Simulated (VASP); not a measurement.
Mg2ZnO3:

```
CELL_PARAMETERS angstrom
3.03300 0.00000 0.00000
-1.51650 2.62665 0.00000
0.00000 0.00000 7.40332
ATOMIC_POSITIONS crystal
Mg 0.33333 0.66667 0.66580
Mg 0.66667 0.33333 0.33420
Zn 0.00000 0.00000 0.00000
O 0.33333 0.66667 0.17262
O 0.66667 0.33333 0.82738
O 0.00000 0.00000 0.50000
```

Base run:

```yaml
Program: VASP 6.6.1
Functional: LDA
Potentials_or_basis: VASP PAW LDA potentials, release 64 (Mg, Zn, O)
Cutoff: 520 eV
k_mesh: 9 × 9 × 4
Occupations: gaussian, width 0.05 eV
Spin: no spin polarisation
```

Its results: band gap on the k mesh 2.83 eV, indirect (least direct gap 2.92 eV); pressure -12.9 GPa; largest force 0.141 eV/Å.

**Question.** The run is repeated on the same cell with these changes: potentials or basis from VASP PAW LDA potentials, release 64 (Mg, Zn, O) to VASP PAW LDA potentials, release 64 (Mg_sv, Zn, O); cutoff from 520 eV to 600 eV; further incar settings from ALGO = Normal; EDIFF = 1e-06; NBANDS = 26 to ALGO = Normal; EDIFF = 1e-06; NBANDS = 34; valence electrons from 34 to 50. What comes out?

**Answer.** Band gap on the k mesh 2.84 eV, indirect (least direct gap 2.93 eV); pressure -11.5 GPa; largest force 0.213 eV/Å.

Caveats: the cutoff is under 1.25 times the usual one of these potentials, so pressure, stress and relaxed cells hold a basis-set (Pulay) error (some runs).

A k mesh can miss the band edges.

Follow-up:

There is a fault in the input of one of the VASP runs behind these results (Mg2ZnO3, LDA, 9×9×4 mesh, Mg_sv). ENCUT = 600 eV leaves little margin over the default cutoff (ENMAX) of the Mg_sv potential. An incomplete basis shows most in the stress, where it acts as a false pressure (Pulay stress), and so also in a relaxed cell. The usual choice for stresses is about 1.3 times the largest ENMAX.

So the calculation was run again with this line in the INCAR, all else as before:

```
ENCUT = 650
```

|  | first run | second run |
| --- | --- | --- |
| pressure (GPa) | -11.48 | -11.73 |
| gap on the k mesh (eV) | 2.84 | 2.84 |
| largest force on an atom (eV/Å) | 0.213 | 0.210 |

With the change the pressure falls by 0.25 GPa. As far as this setting goes, the second run's values are the better ones. The other settings and the input cell are as before, and weren't tested.

Both runs used VASP 6.6.1, the later one in a build with local bug fixes that don't change this comparison. The second took 67 s on one core of an Intel Xeon 6975P-C, on a shared host.

Command line of the runs:

```sh
mpirun -np 1 vasp_std > vasp.out
```
